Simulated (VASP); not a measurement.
Runs of VASP 6.6.1 on SiWSN2. The structure is that of space group P4/mmm (No. 123), or close to it. The cells are those of the table. 

```tsv
task	cell	k mesh	cutoff (eV)	gap on the mesh (eV)	pressure (GPa)	relaxed volume (Å³/atom)
single point	a = 3.550, b = 3.550, c = 4.585 Å, 5 atoms	10 × 10 × 8	520	none	0.0	-
single point	a = 3.553, b = 3.553, c = 4.564 Å, 5 atoms	6 × 6 × 4	520	none	0.0	-
relaxation of cell and atoms	relaxed from a = 3.975 Å, 5 atoms	4 × 4 × 4	600	-	0.1	11.40
relaxation of cell and atoms	relaxed from a = 3.599, b = 3.599, c = 4.406 Å, 5 atoms	6 × 6 × 4	600	-	-0.3	11.52
relaxation of cell and atoms	relaxed from a = 3.553, b = 3.553, c = 4.564 Å, 5 atoms	10 × 10 × 8	600	-	0.0	(a)
single point	a = 3.599, b = 3.599, c = 4.406 Å, 5 atoms	4 × 4 × 4	520	none	0.0	-
```

Alike in all rows: level PBE; potentials or basis VASP PAW PBE potentials, release 64 (Si, W_sv, S, N); no spin polarisation; smearing gaussian 0.1 eV.

Fill in the values left out.

(a) 11.54.

Caveats: some runs use coarse meshes; spin-orbit coupling is left out, which moves the levels of the heavy elements; the bands computed are all filled at some k points, so no gap is given (some runs).

A k mesh can miss the band edges, and the runs leave out spin-orbit coupling on W.

A gap of «none» marks levels without a gap at the run's occupations.

Wall times with 5 atoms in the input: PBE single point (3 runs), 14 s to 1.8 min each; PBE cell relaxation (3 runs), 60 s to 3.8 min each. They ran on one MPI rank of AMD EPYC 9R45 (Zen 5) or Intel Xeon Platinum 8375C (Ice Lake). Launch command: `mpirun -np 1 vasp_std > vasp.out`. Each time covers all that its run computed. The hosts were shared, so the times are rough.

Checking the settings:

The output of one of the VASP runs behind these results (SiWSN2, PBE, 4×4×4 mesh) holds a warning:

```
Your highest band is occupied at some k-points! Unless you are
performing a calculation for an insulator or semiconductor, without
unoccupied bands, you have included TOO FEW BANDS!! Please increase
the parameter NBANDS in file INCAR to ensure that the highest band
is unoccupied at all k-points. It is always recommended to include
a few unoccupied bands to accelerate the convergence of
molecular-dynamics runs (even for insulators or semiconductors),
since the presence of unoccupied bands improves wavefunction
prediction and helps to suppress 'band-crossings'.
```

With 21 bands the highest one wasn't always empty. A run without an empty band can't tell whether further states should be occupied, and if they should, its results are off.

The run was repeated with this line in the INCAR, and nothing else changed:

```
NBANDS = 30
```

The warning no longer appears.

|  | first run | second run |
| --- | --- | --- |
| relaxed volume per atom (Å³) | 11.40 | 11.40 |
| relaxed length of the first cell vector (Å) | 3.599 | 3.598 |

Here the values hardly move, which could only be known by checking.

Both runs used VASP 6.6.1, the later one in a build with local bug fixes. The second took 121 s on one core of an Intel Xeon Platinum 8259CL, on a shared host.
